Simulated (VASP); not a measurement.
# A VASP study of ZnS (Wurtzite-2H) (SCAN): structure first, properties next

What structure does ZnS (Wurtzite-2H) take at this level, and what are its properties? The steps: relaxing cell and atoms (SCAN), second relaxation, density, ELF and potential (SCAN), bands along the symmetry lines (SCAN), total and projected DOS (SCAN), optical spectrum (SCAN), volume scan with SCAN, fit for SCAN and ionic relaxation at fixed cell (SCAN), changed input. The start is a cell from a database of measured crystal structures.

Program: VASP 6.6.1. Level of theory: SCAN; plane waves and PAW (Zn, S). Results are calculated unless marked as measured.

The database entry behind the starting cell differs from later determinations by our own check (about 0.4 % short), so it need not match the best structure at ambient conditions.

### Step 1. Starting point

Before any relaxation, the start is as follows. The structure is hexagonal, space group P6_3mc (No. 186). Conventional cell: a = 3.811 Å, b = 3.811 Å, c = 6.234 Å, α = 90.00°, β = 90.00°, γ = 120.00°. Zn has 4 S at 2.31 to 2.40 Å nearest. Nearest to S lie 4 Zn at 2.31 to 2.40 Å. Farther neighbours and most contacts between anions are not listed.

### Step 2. Relaxing cell and atoms (SCAN)

Properties are meant for the cell that this level of theory prefers, so cell and atoms are relaxed first (ISIF = 3) until forces and stress are small; EDIFFG sets the threshold. SCAN adds the kinetic-energy density; it is numerically more delicate than r2SCAN.

INCAR

```
SYSTEM = ZnS
PREC = Accurate
ENCUT = 400
EDIFF = 1E-06
NELM = 100
ISMEAR = 0
SIGMA = 0.05
LREAL = .FALSE.
ALGO = Normal
METAGGA = SCAN
LASPH = .TRUE.
NBANDS = 24
LORBIT = 11
LWAVE = .FALSE.
LCHARG = .FALSE.
KPAR = 4
IBRION = 2
NSW = 60
ISIF = 3
EDIFFG = -0.01
```

POSCAR

```
ZnS
1.0
    3.8110000000      0.0000000000      0.0000000000
   -1.9055000000      3.3004228138      0.0000000000
    0.0000000000      0.0000000000      6.2340000000
Zn S
2 2
Direct
    0.3333333333      0.6666666667      0.0000000000
    0.6666666667      0.3333333333      0.5000000000
    0.3333333333      0.6666666667      0.3850000000
    0.6666666667      0.3333333333      0.8850000000
```

KPOINTS

```
Automatic mesh
0
Gamma
8 8 5
0 0 0
```

The projector-augmented-wave data sets are Zn and S (PBE family, release 64).

On the command line:

```bash
mpirun -np 4 vasp_std
```

What it wrote:

```text
[banner, memory and clock lines left out]
running    4 mpi-ranks, on    1 nodes
 distrk:  each k-point on    1 cores,    4 groups
 distr:  one band on    1 cores,    1 groups

 POSCAR found type information on POSCAR ZnS
 POSCAR found :  2 types and       4 ions
|                                                                             |
|               ----> ADVICE to this user running VASP <----                  |
|                                                                             |
|     You enforced a specific xc type in the INCAR file but a different       |
|     [... a line on the potential file left out ...]
|     I HOPE YOU KNOW WHAT YOU ARE DOING!                                     |
|                                                                             |

 LDA part: xc-table for (None), standard interpolation
 POSCAR, INCAR and KPOINTS ok, starting setup
 FFT: planning ... GRIDC
 FFT: planning ... GRID_SOFT
 FFT: planning ... GRID
 WAVECAR not read
 entering main loop
       N       E                     dE             d eps       ncg     rms          rms(c)
DAV:   1     0.174690543591E+03    0.17469E+03   -0.15347E+04  1440   0.154E+03
DAV:   2    -0.375823541316E+02   -0.21227E+03   -0.20625E+03  1568   0.329E+02
DAV:   3    -0.556452411730E+02   -0.18063E+02   -0.17982E+02  1792   0.103E+02
DAV:   4    -0.559656674180E+02   -0.32043E+00   -0.32027E+00  1688   0.145E+01
DAV:   5    -0.559713195009E+02   -0.56521E-02   -0.56518E-02  1816   0.177E+00    0.104E+01
DAV:   6    -0.498973584182E+02    0.60740E+01   -0.33388E+00  1720   0.482E+01    0.929E+00
DAV:   7    -0.499137515652E+02   -0.16393E-01   -0.15045E+00  1824   0.143E+01    0.506E+00
DAV:   8    -0.499531308837E+02   -0.39379E-01   -0.63385E-02  1672   0.205E+00    0.135E+00
DAV:   9    -0.499525046431E+02    0.62624E-03   -0.82386E-03  1832   0.153E+00    0.173E-01
DAV:  10    -0.499523636639E+02    0.14098E-03   -0.14661E-03  1608   0.305E-01    0.131E-01
DAV:  11    -0.499523782761E+02   -0.14612E-04   -0.52212E-04  2128   0.406E-01    0.425E-02
DAV:  12    -0.499524041278E+02   -0.25852E-04   -0.14847E-04  1920   0.223E-01    0.160E-02
DAV:  13    -0.499524014847E+02    0.26432E-05   -0.15094E-05  1720   0.281E-02    0.112E-02
DAV:  14    -0.499523981378E+02    0.33469E-05   -0.65540E-06  1728   0.294E-02    0.158E-02
DAV:  15    -0.499523944971E+02    0.36407E-05   -0.50221E-06  1776   0.292E-02    0.444E-03
DAV:  16    -0.499523942585E+02    0.23856E-06   -0.16059E-06   912   0.793E-03
   1 F= -.49952394E+02 E0= -.49952394E+02  d E =-.499524E+02
 curvature:   0.00 expect dE= 0.000E+00 dE for cont linesearch  0.000E+00
 trial: gam= 0.00000 g(F)=  0.186E-01 g(S)=  0.162E-01 ort = 0.000E+00 (trialstep = 0.100E+01)
 search vector abs. value=  0.348E-01
 bond charge predicted
       N       E                     dE             d eps       ncg     rms          rms(c)
DAV:   1    -0.500951154026E+02   -0.14272E+00   -0.52133E+00  1704   0.270E+01    0.308E+00
DAV:   2    -0.499924065067E+02    0.10271E+00   -0.83633E-01  1720   0.188E+01    0.125E+00
DAV:   3    -0.499795883168E+02    0.12818E-01   -0.44294E-02  1656   0.180E+00    0.631E-01
DAV:   4    -0.499731764376E+02    0.64119E-02   -0.87637E-03  1704   0.756E-01    0.239E-01
DAV:   5    -0.499731796159E+02   -0.31783E-05   -0.17983E-03  1688   0.491E-01    0.165E-01
DAV:   6    -0.499731233492E+02    0.56267E-04   -0.28067E-04  1752   0.150E-01    0.723E-02
DAV:   7    -0.499731049618E+02    0.18387E-04   -0.39101E-05  2064   0.111E-01    0.182E-02
DAV:   8    -0.499731063478E+02   -0.13860E-05   -0.31102E-05  1512   0.577E-02    0.148E-02
DAV:   9    -0.499731058035E+02    0.54426E-06   -0.51603E-07   824   0.582E-03
   2 F= -.49973106E+02 E0= -.49973106E+02  d E =-.207115E-01
[...]
3 F= -.49973284E+02 E0= -.49973284E+02  d E =-.208901E-01
[...]
4 F= -.49976885E+02 E0= -.49976885E+02  d E =-.360084E-02
[...]
5 F= -.49977157E+02 E0= -.49977157E+02  d E =-.387297E-02
[...]
6 F= -.49978249E+02 E0= -.49978249E+02  d E =-.109171E-02
[...]
7 F= -.49978389E+02 E0= -.49978389E+02  d E =-.123190E-02
[...]
8 F= -.49978579E+02 E0= -.49978579E+02  d E =-.190179E-03
 trial-energy change:   -0.000190  1 .order   -0.000099   -0.000492    0.000295
 step:   0.7911(harm=  0.6558)  dis= 0.00066  next Energy=   -49.978614 (dE=-0.225E-03)
 bond charge predicted
       N       E                     dE             d eps       ncg     rms          rms(c)
DAV:   1    -0.499789318415E+02   -0.35270E-03   -0.51926E-03  1680   0.126E+00    0.138E-01
DAV:   2    -0.499786082718E+02    0.32357E-03   -0.12612E-03  1680   0.811E-01    0.567E-02
DAV:   3    -0.499785994412E+02    0.88306E-05   -0.64994E-05  1480   0.554E-02    0.270E-02
DAV:   4    -0.499785988336E+02    0.60759E-06   -0.90561E-06  1720   0.194E-02
   9 F= -.49978599E+02 E0= -.49978599E+02  d E =-.209651E-03
 curvature:  -0.29 expect dE=-0.334E-06 dE for cont linesearch -0.648E-07
 trial: gam=-0.02027 g(F)=  0.736E-07 g(S)=  0.108E-05 ort = 0.103E-04 (trialstep = 0.997E+00)
 search vector abs. value=  0.932E-06
 reached required accuracy - stopping structural energy minimisation
```

Run time: 3.2 min. Hardware: 4 MPI ranks of Intel Xeon Platinum 8488C (Sapphire Rapids), shared host; peak memory 0.82 GiB.

Lines that name or quote the potential files are left out of all logs, and their timing lines are given in words.

Parts of OUTCAR (step 2):

```text
ion  position               nearest neighbor table
   1  0.333  0.667  0.000-   4 2.31   4 2.31   4 2.31   3 2.40
   2  0.667  0.333  0.500-   3 2.31   3 2.31   3 2.31   4 2.40
   3  0.333  0.667  0.385-   2 2.31   2 2.31   2 2.31   1 2.40
   4  0.667  0.333  0.885-   1 2.31   1 2.31   1 2.31   2 2.40

  LATTYP: Found a hexagonal cell.
 ALAT       =     3.8110000000
 C/A-ratio  =     1.6357911309

 Subroutine GETGRP returns: Found 12 space group operations
 (whereof  6 operations were pure point group operations)

The static configuration has the point symmetry C_3v.
 The point group associated with its full space group is C_6v.

 Found     30 irreducible k-points:

   k-points           NKPTS =     30   k-points in BZ     NKDIM =     30   number of bands    NBANDS=     24

   dimension x,y,z NGX =    28 NGY =   28 NGZ =   42
   dimension x,y,z NGXF=    56 NGYF=   56 NGZF=   84

   ENCUT  =  400.0 eV  29.40 Ry    5.42 a.u.   6.21  6.21 10.17*2*pi/ulx,y,z

   NELECT =      36.0000    total number of electrons

 k-points in reciprocal lattice and weights: Automatic mesh
   0.00000000  0.00000000  0.00000000       0.003
   0.12500000  0.00000000  0.00000000       0.019
   0.25000000  0.00000000  0.00000000       0.019
   0.37500000  0.00000000  0.00000000       0.019
   0.50000000  0.00000000  0.00000000       0.009
   0.12500000  0.12500000  0.00000000       0.019
   0.25000000  0.12500000  0.00000000       0.038
   0.37500000  0.12500000  0.00000000       0.038
   0.25000000  0.25000000  0.00000000       0.019
[...]
0.25000000  0.25000000  0.40000000       0.038
   0.37500000  0.25000000  0.40000000       0.038

 average (electrostatic) potential at core
       1 -41.6721       2 -41.6721       3 -91.5140       4 -91.5140

 E-fermi :   2.2624

 k-point     1 :       0.0000    0.0000    0.0000
  band No.  band energies     occupation
    ...
     14       1.0708      2.00000
     15       1.0708      2.00000
     16       1.9502      2.00000
     17       2.0148      2.00000
     18       2.0148      2.00000
     19       4.8254      0.00000
     20       5.5833      0.00000
     21       8.7663      0.00000
     22       8.7666      0.00000
     23       9.0914      0.00000
    ...

 k-point     2 :       0.1250    0.0000    0.0000
  band No.  band energies     occupation
    ...
     14       0.2783      2.00000
     15       0.8178      2.00000
     16       1.1687      2.00000
     17       1.8056      2.00000
     18       1.8751      2.00000
     19       5.5797      0.00000
     20       6.2730      0.00000
     21       8.3228      0.00000
     22       9.0847      0.00000
     23       9.3538      0.00000
    ...

 k-point     3 :       0.2500    0.0000    0.0000
  band No.  band energies     occupation
    ...
     14      -1.0846      2.00000
     15      -0.2249      2.00000
     16       0.2895      2.00000
     17       1.3593      2.00000
     18       1.5336      2.00000
     19       6.4839      0.00000
     20       6.5487      0.00000
     21       8.3712      0.00000
     22       9.0390      0.00000
     23       9.5191      0.00000
    ...

  Total       -0.0046525     -0.0046525      0.0068071      0.0000000      0.0000000      0.0000000
  in kB       -0.0964969     -0.0964969      0.1411845      0.0000000      0.0000000      0.0000000
  external PRESSURE =      -0.0172697 kB  Pullay stress =       0.0000000 kB

  energy-cutoff  :      400.00
  volume of cell :       77.25
      direct lattice vectors                 reciprocal lattice vectors
     3.792074212  0.000000000 -0.000000000     0.263707919  0.152251838 -0.000000000
    -1.896037106  3.284032601  0.000000000     0.000000000  0.304503676  0.000000000
     0.000000000 -0.000000000  6.202984241     0.000000000  0.000000000  0.161212726

 POSITION                                       TOTAL-FORCE (eV/Angst)
 -----------------------------------------------------------------------------------
     -0.00000      2.18936      0.02826         0.000000     -0.000000     -0.000618
      1.89604      1.09468      3.12975        -0.000000      0.000000     -0.000618
     -0.00000      2.18936      2.35989         0.000000     -0.000000      0.000618
      1.89604      1.09468      5.46139         0.000000     -0.000000      0.000618
 -----------------------------------------------------------------------------------
    total drift:                                0.000003      0.000005     -0.100626

  FREE ENERGIE OF THE ION-ELECTRON SYSTEM (eV)
  ---------------------------------------------------
  free  energy   TOTEN  =       -49.9785988336 eV

  energy  without entropy=      -49.9785988336  energy(sigma->0) =      -49.97859883

 reached required accuracy - stopping structural energy minimisation

 total charge
# of ion       s       p       d       tot
------------------------------------------
    1        0.511   0.496   9.820  10.826
    2        0.511   0.496   9.820  10.826
    3        1.306   2.472   0.000   3.778
    4        1.306   2.472   0.000   3.778
--------------------------------------------------
tot          3.634   5.935  19.639  29.207

[... 3 further parts left out ...]
```

CONTCAR:

```
ZnS
   1.00000000000000
     3.7920742119942297    0.0000000000000000   -0.0000000000000000
    -1.8960371059971148    3.2840326006006992    0.0000000000000000
     0.0000000000000000   -0.0000000000000000    6.2029842414650691
  Zn              S
     2     2
Direct
     0.3333333332999970    0.6666666667000030    0.0045551925179374
     0.6666666667000030    0.3333333332999970    0.5045551925179376
     0.3333333332999970    0.6666666667000030    0.3804448074820606
     0.6666666667000030    0.3333333332999970    0.8804448074820604
```

The gap is read on the k-mesh alone, so it is an upper bound where the band edges lie off the mesh. The PAW data sets were made with PBE, which is usual practice but a small mismatch for other functionals. The run keeps the 12 symmetry operations of its start, so it cannot find a distortion of lower symmetry.

The steps of the relaxation:

```
step  energy less that of the first step (eV)  largest force (eV/Å)  pressure (GPa)  volume (Å³)
   1                                   0.0000                0.3101           -1.10        78.41
   2                                  -0.0207                0.1327            0.29        76.90
   3                                  -0.0209                0.1085            0.49        76.77
   4                                  -0.0245                0.0138            0.17        77.18
   5                                  -0.0248                0.0432           -0.03        77.36
   6                                  -0.0259                0.0082           -0.30        77.52
   7                                  -0.0260                0.0171           -0.21        77.48
   8                                  -0.0262                0.0048            0.15        77.17
   9                                  -0.0262                0.0006            0.00        77.25
```

```
conventional cell, symmetrised  before  after  change
                         a (Å)   3.811  3.792  -0.5 %
                         b (Å)   3.811  3.792  -0.5 %
                         c (Å)   6.234  6.203  -0.5 %
              volume (Å³/atom)   19.60  19.31  -1.5 %
```

The atoms that moved most (Å, as changes of fractional coordinates times the final cell):

```
atom     dx     dy      dz  length
  S4  0.000  0.000  -0.028   0.028
 Zn2  0.000  0.000   0.028   0.028
 Zn1  0.000  0.000   0.028   0.028
  S3  0.000  0.000  -0.028   0.028
```

Final coordinates:

```xyz
4
Lattice="3.7921 0.0000 0.0000 -1.8960 3.2840 0.0000 0.0000 0.0000 6.2030" Properties=species:S:1:pos:R:3 pbc="T T T"
Zn    0.0000    2.1894    0.0283
Zn    1.8960    1.0947    3.1297
S     0.0000    2.1894    2.3599
S     1.8960    1.0947    5.4614
```

Numbers from this step:

* electrons: 36
* bands: 24
* irreducible k-points: 30
* symmetry operations: 12
* free energy (TOTEN): -49.98 eV
* Fermi energy: 2.262 eV
* pressure: -0.001727 GPa
* metallic: no
* valence top at k: 0, 0, 0
* conduction bottom at k: 0, 0, 0
* least direct gap at k: 0, 0, 0
* SCF cycles over all ionic steps: 75
* gap on the k-mesh: 2.811 eV
* least direct gap on the k-mesh: 2.811 eV

It ends with a largest force of 0.001 eV/Å and a pressure of 0.00 GPa. The volume lies -1.5 % from that of the database's start, which holds the thermal and zero-point expansion of its experiment.

[end of part 1 of 6]

[Lines on the potential files, build, host, timing and source positions are cut from VASP's logs without a mark.]

[Logs are printed without paths, hosts, clocks, repeated set-up lines and the standing remarks that a program may print on its own settings, such as how far it seeks lower states.]

[Hosts, paths, dates, database ids (printed as entryN), source tags and the programs' standing remarks are cut or masked in the printed files.]

[In band tables of VASP the shares of atoms and orbitals are scaled to a sum of 1 inside the atoms' spheres.]
